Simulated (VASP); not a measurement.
# GaAs (gw) (R3m) in VASP: G0W0 quasiparticle levels with PBEsol

Aim: the G0W0 quasiparticle levels of GaAs (gw) with PBEsol.

Everything below comes from runs of VASP 6.6.1. Logs are shortened: lines on timing, memory, paths and dates and some standing lists are left out, and cuts for length are marked.

## (1) The cell of the first run

It takes space group R3m (No. 160, trigonal). Conventional cell: a = 3.987 Å, b = 3.987 Å, c = 9.998 Å, α = 90.00°, β = 90.00°, γ = 120.00°. Ga (site symmetry 3m) has 4 As at 2.46 to 2.48 Å within 3.2 Å. As (site symmetry 3m) has 4 Ga at 2.46 to 2.48 Å within 3.2 Å.

## (2) G0W0 quasiparticle levels, PBEsol

POSCAR reads:

```
GaAs
1.0
    0.0444198962      2.8638987323      2.8638987323
    2.8638987323      0.0444198962      2.8638987323
    2.8638987323      2.8638987323      0.0444198962
Ga As
1 1
Direct
    0.0009930147      0.0009930147      0.0009930147
    0.2490069853      0.2490069853      0.2490069853
```

INCAR.step1 reads:

```
SYSTEM = GaAs
  ALGO = Normal
  EDIFF = 1E-8
  ENCUT = 500
  GGA = PS
  ISMEAR = 0
  LASPH = .True.
  LCHARG = .False.
  LREAL = .False.
  LWAVE = .True.
  NELM = 80
  PREC = Accurate
  SIGMA = 0.01
```

INCAR.step2 reads:

```
SYSTEM = GaAs
  ALGO = Exact
  EDIFF = 1E-8
  ENCUT = 500
  GGA = PS
  ISMEAR = 0
  ISTART = 1
  LASPH = .True.
  LCHARG = .False.
  LOPTICS = .True.
  LREAL = .False.
  LWAVE = .True.
  NBANDS = 260
  NELM = 1
  PREC = Accurate
  SIGMA = 0.01
```

INCAR.step3 reads:

```
SYSTEM = GaAs
  ALGO = EVGW0
  EDIFF = 1E-8
  ENCUT = 500
  ENCUTGW = 180.0
  GGA = PS
  ISMEAR = 0
  ISTART = 1
  LASPH = .True.
  LCHARG = .False.
  LREAL = .False.
  LWAVE = .False.
  NBANDS = 260
  NBANDSGW = 17
  NELMGW = 1
  NOMEGA = 48
  PREC = Accurate
  PRECFOCK = Fast
  SIGMA = 0.01
```

KPOINTS reads:

```
k-points
0
Gamma
  6 6 6
  0 0 0
```

Potentials or basis: VASP PAW PBE potentials, release 64 (Ga_d_GW, As_GW).

The run is started by

```bash
$ cat potpaw_PBE.64/Ga_d_GW/POTCAR potpaw_PBE.64/As_GW/POTCAR > POTCAR
$ cp INCAR.step1 INCAR
$ mpirun -np 1 vasp_std > vasp.out
$ cp INCAR.step2 INCAR
$ mpirun -np 1 vasp_std > vasp.out
$ cp INCAR.step3 INCAR
$ mpirun -np 1 vasp_std > vasp.out
```

OUTCAR:

```text
SYSTEM = GaAs
   EDIFF = 1E-8
   ENCUT = 500
   ENCUTGW = 180.0
   GGA = PS
   ISMEAR = 0
   ISTART = 1
   LASPH = .True.
   LREAL = .False.
   NELMGW = 1
   PREC = Accurate
   PRECFOCK = Fast

 ion  position               nearest neighbor table
   1  0.001  0.001  0.001-   2 2.46   2 2.46   2 2.46   2 2.48
   2  0.249  0.249  0.249-   1 2.46   1 2.46   1 2.46   1 2.48

  LATTYP: Found a trigonal (rhomboedric) cell.
 ALAT       =     4.0504080072
 COS(alpha) =     0.5154482883

  Lattice vectors:

 A1 = (   0.0444198962,   2.8638987323,   2.8638987323)
 A2 = (   2.8638987323,   0.0444198962,   2.8638987323)
 A3 = (   2.8638987323,   2.8638987323,   0.0444198962)

Analysis of symmetry for initial positions (statically):
=====================================================================
 Subroutine PRICEL returns:
 Original cell was already a primitive cell.

 Routine SETGRP: Setting up the symmetry group for a
 trigonal (rhombohedral) supercell.

 Subroutine GETGRP returns: Found  6 space group operations
 (whereof  6 operations were pure point group operations)
 out of a pool of 12 trial point group operations.

The static configuration has the point symmetry C_3v.

Analysis of symmetry for dynamics (positions and initial velocities):
=====================================================================
 Subroutine PRICEL returns:
 Original cell was already a primitive cell.

 Routine SETGRP: Setting up the symmetry group for a
 trigonal (rhombohedral) supercell.

 Subroutine GETGRP returns: Found  6 space group operations
 (whereof  6 operations were pure point group operations)
 out of a pool of 12 trial point group operations.

The dynamic configuration has the point symmetry C_3v.

 Subroutine INISYM returns: Found  6 space group operations
 (whereof  6 operations are pure point group operations),
 and found     1 'primitive' translations

----------------------------------------------------------------------------------------

                                     Primitive cell

  volume of cell :      45.8860

  direct lattice vectors                    reciprocal lattice vectors
     0.044419896  2.863898732  2.863898732    -0.178702435  0.175973042  0.175973042
     2.863898732  0.044419896  2.863898732     0.175973042 -0.178702435  0.175973042
     2.863898732  2.863898732  0.044419896     0.175973042  0.175973042 -0.178702435

  length of vectors
     4.050408007  4.050408007  4.050408007     0.306378170  0.306378170  0.306378170

  position of ions in fractional coordinates (direct lattice)
     0.000993015  0.000993015  0.000993015
     0.249006985  0.249006985  0.249006985

  ion indices of the primitive-cell ions
   primitive index   ion index
                 1           1
                 2           2

----------------------------------------------------------------------------------------

 KPOINTS: k-points

Automatic generation of k-mesh.
 Grid dimensions read from file:
 generate k-points for:    6    6    6

 Generating k-lattice:

  Cartesian coordinates                     Fractional coordinates (reciprocal lattice)
    -0.029783739  0.029328840  0.029328840     0.166666667  0.000000000  0.000000000
     0.029328840 -0.029783739  0.029328840     0.000000000  0.166666667  0.000000000
     0.029328840  0.029328840 -0.029783739     0.000000000  0.000000000  0.166666667

  Length of vectors
     0.051063028  0.051063028  0.051063028

  Shift w.r.t. Gamma in fractional coordinates (k-lattice)
     0.000000000  0.000000000  0.000000000

 Subroutine IBZKPT returns following result:
 ===========================================

 Found     32 irreducible k-points:

 Following reciprocal coordinates:
            Coordinates               Weight
  0.000000  0.000000  0.000000      1.000000
  0.166667  0.000000  0.000000      6.000000
  0.333333  0.000000  0.000000      6.000000
  0.500000  0.000000 -0.000000      3.000000
  0.166667  0.166667  0.000000      6.000000
  0.333333  0.166667  0.000000     12.000000
[... 16 lines left out ...]
  0.500000  0.500000  0.166667      6.000000
 -0.333333  0.500000  0.166667     12.000000
 [... further k-points ...]
   k-points           NKPTS =     32   k-points in BZ     NKDIM =    216   number of bands    NBANDS=    260
   number of dos      NEDOS =    301   number of ions     NIONS =      2
   total plane-waves  NPLWV =  27000
   dimension x,y,z NGX =    30 NGY =   30 NGZ =   30
   dimension x,y,z NGXF=    60 NGYF=   60 NGZF=   60
   ions per type =               1   1
   NGX,Y,Z   is equivalent  to a cutoff of  12.31, 12.31, 12.31 a.u.
   NGXF,Y,Z  is equivalent  to a cutoff of  24.63, 24.63, 24.63 a.u.
 SYSTEM =  GaAs
   PREC   = accura    normal or accurate (medium, high low for compatibility)
   ISTART =      1    job   : 0-new  1-cont  2-samecut
   ICHARG =      0    charge: 1-file 2-atom 10-const
   ISPIN  =      1    spin polarized calculation?
   LNONCOLLINEAR =      F non collinear calculations
   LSORBIT =      F    spin-orbit coupling
   LASPH  =      T    aspherical Exc in radial PAW
   ENCUT  =  500.0 eV  36.75 Ry    6.06 a.u.   7.38  7.38  7.38*2*pi/ulx,y,z
   NELM   =     60;   NELMIN=  2; NELMDL=  0     # of ELM steps
   EDIFF  = 0.1E-07   stopping-criterion for ELM
   LREAL  =      F    real-space projection
   EDIFFG = 0.1E-06   stopping-criterion for IOM
   NSW    =      0    number of steps for IOM
   IBRION =     -1    ionic relax: 0-MD 1-quasi-New 2-CG
   NFREE  =      0    steps in history (QN), initial steepest desc. (CG)
   ISIF   =      0    stress and relaxation
   ISYM   =      3    0-nonsym 1-usesym 2-fastsym
   POTIM  = 0.5000    time-step for ionic-motion
   TEBEG  =    0.0;   TEEND  =   0.0 temperature during run
   PSTRESS=    0.0 pullay stress
   NELECT =      18.0000    total number of electrons
   NUPDOWN=      -1.0000    fix difference up-down
   EMIN   =  10.00;   EMAX   =-10.00  energy-range for DOS
   EFERMI =   0.00;   METHOD = LEGACY
   ISMEAR =     0;   SIGMA  =   0.01  broadening in eV -4-tet -1-fermi 0-gaus
   EFERMI_NEDOS =   21; number of points for ismear=-14 and -15
   IALGO  =     38    algorithm
   IMIX   =      4    mixing-type and parameters
     AMIX     =   0.40;   BMIX     =  1.00
     AMIX_MAG =   1.60;   BMIX_MAG =  1.00
  volume/ion in A,a.u.               =      22.94       154.83
  Fermi-wavevector in a.u.,A,eV,Ry     =   1.198410  2.264667 19.540515  1.436187
  Thomas-Fermi vector in A             =   2.334300
   LORBIT       =      0    0 simple, 1 ext, 2 COOP (PROOUT), +10 PAW based schemes
   GGA     = PS    functional components
   LHFCALC =     T    Hartree Fock is set to
   PRECFOCK=fast      Normal, Fast or Accurate (Low or Medium for compatibility)
   ENCUT4O =  -1.0   cutoff for four orbital integrals eV
   NKREDX  =     1    reduce k-point grid by
   NKREDY  =     1    reduce k-point grid by
   NKREDZ  =     1    reduce k-point grid by
   AEXX    =    1.0000 exact exchange contribution
   HFSCREEN=    0.0000 screening length (either q_TF or 0.3 A-1)
   HFSCREENC=   0.0000 screening length for correlation (either q_TF or 0.3 A-1)
   ENCUTFOCK=  -1.0 apply spherical cutoff to Coloumb kernel
   IVDW    =     0    specifies the selected vdW correction
   LEPSILON=     F    determine dielectric tensor
   LRPA    =     F    only Hartree local field effects (RPA)
   LRPAFORCE           =     F    calculate RPA forces
   ENCUTGW             = 180.0    cutoff for response function in eV
   ENCUTGWSOFT         = 144.0    soft cutoff for Coulomb kernel in GW response function in eV
   ENCUTLF             =  -1.0    cutoff for local field effects
   NELMGW              =     1    number of iterations in solving QP/BSE equation
   NELMHF              =     1    number of iterations in the inner HF iteration
   NKREDLFX            =     1    NKREDLFY  =   1   NKREDLFZ  =   1
 non-spin polarized calculation
 Gauss-broadening in eV      SIGMA  =   0.01
  energy-cutoff  :      500.00
  volume of cell :       45.89
 maximum number of plane-waves:      1183
 NGX is ok and might be reduce to    30
  NGX = 16; NGY = 16; NGZ = 16
   NGX = 15   NGY = 15   NGZ = 15
 maximum number of plane-waves:       268

 QP shifts <psi_nk| G(iteration)W_0 |psi_nk>: iteration 1
 for sc-GW calculations column KS-energies equals QP-energies in previous step
 and V_xc(KS)=  KS-energies - (<T + V_ion + V_H > + <T+V_H+V_ion>^1  + <V_x>^1)

 k-point   1 :       0.0000    0.0000    0.0000
  band No.  KS-energies  QP-energies   sigma(KS)   V_xc(KS)     V^pw_x(r,r')   Z            occupation Imag(sigma)

      1     -11.1805     -13.2852     -24.8595     -21.6802     -35.0085       0.6620       2.0000      -0.0673
      2     -11.1805     -13.2852     -24.8595     -21.6802     -35.0085       0.6620       2.0000      -0.0673
      3     -11.1805     -13.2852     -24.8595     -21.6802     -35.0085       0.6620       2.0000      -0.0673
      4     -11.1047     -13.2331     -24.9848     -21.7784     -35.1189       0.6638       2.0000      -0.0946
      5     -11.1047     -13.2331     -24.9848     -21.7784     -35.1189       0.6638       2.0000      -0.0946
      6      -9.0588      -9.4241     -11.8087     -11.2244     -18.0439       0.6252       2.0000       0.5824
[... 9 lines left out ...]
     16      13.6336      13.5944      -9.9257      -9.8734      -4.4561       0.7480       0.0000      -0.4587
     17      14.9055      14.8178      -8.0548      -7.9369      -2.2272       0.7447       0.0000      -0.5385

 k-point   2 :       0.1667    0.0000    0.0000
  band No.  KS-energies  QP-energies   sigma(KS)   V_xc(KS)     V^pw_x(r,r')   Z            occupation Imag(sigma)

      1     -11.2025     -13.2839     -24.7024     -21.5561     -34.8200       0.6615       2.0000      -0.0581
      2     -11.1747     -13.2798     -24.8710     -21.6916     -35.0222       0.6621       2.0000      -0.0679
      3     -11.1747     -13.2798     -24.8710     -21.6916     -35.0222       0.6621       2.0000      -0.0679
      4     -11.1047     -13.2310     -24.9830     -21.7775     -35.1184       0.6634       2.0000      -0.0942
      5     -11.1047     -13.2310     -24.9830     -21.7775     -35.1184       0.6634       2.0000      -0.0942
      6      -8.7395      -9.1338     -12.0275     -11.4065     -18.1680       0.6351       2.0000       0.5612
[... 9 lines left out ...]
     16      12.5905      12.5254      -9.2135      -9.1268      -3.9238       0.7518       0.0000      -0.4063
     17      14.2405      14.1833      -8.0175      -7.9411      -2.3419       0.7484       0.0000      -0.5018

 k-point   3 :       0.3333    0.0000    0.0000
  band No.  KS-energies  QP-energies   sigma(KS)   V_xc(KS)     V^pw_x(r,r')   Z            occupation Imag(sigma)

      1     -11.2411     -13.2881     -24.4803     -21.3826     -34.5550       0.6608       2.0000      -0.0455
      2     -11.1651     -13.2722     -24.8901     -21.7084     -35.0426       0.6623       2.0000      -0.0694
      3     -11.1651     -13.2722     -24.8901     -21.7084     -35.0426       0.6623       2.0000      -0.0694
      4     -11.1036     -13.2289     -24.9837     -21.7816     -35.1242       0.6637       2.0000      -0.0935
      5     -11.1016     -13.2299     -24.9899     -21.7849     -35.1314       0.6640       2.0000      -0.0932
      6      -7.9143      -8.3507     -12.4792     -11.8142     -18.3416       0.6562       2.0000       0.5048
[... 9 lines left out ...]
     16      13.3110      13.2699      -9.5157      -9.4605      -3.9523       0.7446       0.0000      -0.4785
     17      16.9080      17.0093      -9.6330      -9.7719      -3.0905       0.7293       0.0000      -0.8115

 k-point   4 :       0.5000    0.0000   -0.0000
  band No.  KS-energies  QP-energies   sigma(KS)   V_xc(KS)     V^pw_x(r,r')   Z            occupation Imag(sigma)

      1     -11.2586     -13.2916     -24.3987     -21.3192     -34.4581       0.6601       2.0000      -0.0404
      2     -11.1616     -13.2686     -24.8940     -21.7123     -35.0453       0.6622       2.0000      -0.0703
      3     -11.1616     -13.2686     -24.8940     -21.7123     -35.0453       0.6622       2.0000      -0.0703
      4     -11.1017     -13.2267     -24.9885     -21.7886     -35.1333       0.6641       2.0000      -0.0928
      5     -11.0990     -13.2297     -24.9969     -21.7932     -35.1432       0.6651       2.0000      -0.0923
      6      -7.2979      -7.7440     -12.8643     -12.1953     -18.5213       0.6668       2.0000       0.4571
[... 374 lines left out ...]
      3     -11.1476     -13.2615     -24.9284     -21.7438     -35.0891       0.6638       2.0000      -0.0713
      4     -11.1145     -13.2314     -24.9501     -21.7505     -35.0825       0.6616       2.0000      -0.0925
      5     -11.0981     -13.2277     -24.9936     -21.7911     -35.1386       0.6650       2.0000      -0.0937
      6      -7.2570      -7.6919     -12.7246     -12.0729     -18.3553       0.6673       2.0000       0.4624
[... 9 lines left out ...]
     16      16.5649      16.6206      -9.4963      -9.5721      -3.1531       0.7352       0.0000      -0.7644
     17      17.2028      17.1670      -8.7740      -8.7258      -2.6603       0.7427       0.0000      -0.6871

 k-point  23 :       0.5000    0.5000    0.1667
  band No.  KS-energies  QP-energies   sigma(KS)   V_xc(KS)     V^pw_x(r,r')   Z            occupation Imag(sigma)

      1     -11.2757     -13.2987     -24.3832     -21.3132     -34.4476       0.6590       2.0000      -0.0389
      2     -11.1414     -13.2609     -24.9460     -21.7579     -35.1085       0.6648       2.0000      -0.0726
      3     -11.1414     -13.2609     -24.9460     -21.7579     -35.1085       0.6648       2.0000      -0.0726
      4     -11.1218     -13.2332     -24.9260     -21.7328     -35.0547       0.6612       2.0000      -0.0911
      5     -11.0955     -13.2223     -24.9941     -21.7964     -35.1411       0.6651       2.0000      -0.0943
      6      -6.8826      -7.3078     -12.8911     -12.2585     -18.3866       0.6721       2.0000       0.4411
[... 9 lines left out ...]
     16      16.0832      16.1990     -10.3732     -10.5303      -3.9136       0.7367       0.0000      -0.8199
     17      17.5563      17.5136     -10.1400     -10.0823      -3.7691       0.7397       0.0000      -0.8348

 k-point  24 :      -0.3333    0.5000    0.1667
  band No.  KS-energies  QP-energies   sigma(KS)   V_xc(KS)     V^pw_x(r,r')   Z            occupation Imag(sigma)

      1     -11.2781     -13.2965     -24.3695     -21.3034     -34.4327       0.6583       2.0000      -0.0372
      2     -11.1464     -13.2640     -24.9396     -21.7508     -35.0999       0.6641       2.0000      -0.0742
      3     -11.1369     -13.2538     -24.9415     -21.7554     -35.1017       0.6644       2.0000      -0.0732
      4     -11.1187     -13.2353     -24.9454     -21.7485     -35.0795       0.6621       2.0000      -0.0913
      5     -11.0974     -13.2244     -24.9894     -21.7907     -35.1350       0.6650       2.0000      -0.0941
      6      -6.5629      -6.9805     -13.0967     -12.4797     -18.4971       0.6768       2.0000       0.4234
[... 9 lines left out ...]
     16      16.7051      16.7318      -9.6870      -9.7231      -3.4541       0.7396       0.0000      -0.7521
     17      17.0601      17.0877      -9.9833     -10.0208      -3.5337       0.7369       0.0000      -0.7900

 [... further k-points ...]
```

It took 33 min on 1 thread of Intel Xeon 6975P-C (Granite Rapids), shared host; peak memory 1.8 GiB.

What came out:

```yaml
Band_gap_on_the_k_mesh_mean-field_level: 0.26 eV, direct
Quasiparticle_gap: 1.09 eV
Least_direct_quasiparticle_gap: 1.09 eV
```

Mean-field levels at points of the mesh, in eV from the valence-band top:
| k point | band 7 | band 8 | band 9 | band 10 | band 11 | band 12 |
| --- | --- | --- | --- | --- | --- | --- |
| (0.00, 0.00, 0.00) | -0.19 | 0.00 | 0.00 | 0.26 | 3.47 | 3.71 |
| (0.50, 0.00, 0.00) | -6.65 | -1.27 | -1.18 | 0.74 | 4.43 | 4.53 |
| (0.50, 0.50, 0.00) | -6.84 | -2.79 | -2.62 | 1.26 | 1.57 | 9.88 |
| (0.50, 0.50, 0.50) | -6.70 | -1.07 | -1.07 | 1.04 | 4.62 | 4.62 |

Caveat: screening cutoff and mesh are small and nothing is extrapolated, so the quasiparticle values aren't converged. A k mesh can miss the band edges.

Checking the settings:

The output of the VASP run above holds a warning:

```
Automatic setting of frequency mesh for GW failed. Frequency mesh
properly not suitable for determining QP energies. Consider
increasing number of kpoints.
```

The frequency grid, with NOMEGA = 48 and OMEGAMAX left to VASP, is too coarse for a Kohn–Sham gap of 0.26 eV. The warning speaks of k-points, but it appears when OMEGAMAX/NOMEGA is more than about half the Kohn–Sham gap, and a denser frequency grid ends it on the same k mesh.

The run was repeated with these lines in the INCAR, and nothing else changed:

```
NOMEGA = 256
OMEGAMAX = 30
```

The warning no longer appears. A third run, with NOMEGA = 384, tests whether that is enough.

|  | first run | second run | third run |
| --- | --- | --- | --- |
| quasiparticle gap (eV) | 1.09 | 1.06 | 1.05 |

Here the coarse grid did little harm: the three gaps lie within 0.04 eV. That could only be known by checking. The k mesh, the bands and the response cutoff are unchanged, so this says nothing about their convergence.

All runs used VASP 6.6.1, the later ones in a build with local bug fixes that don't change this comparison. The second took 55 min on one core of an Intel Xeon 6975P-C, on a shared host.
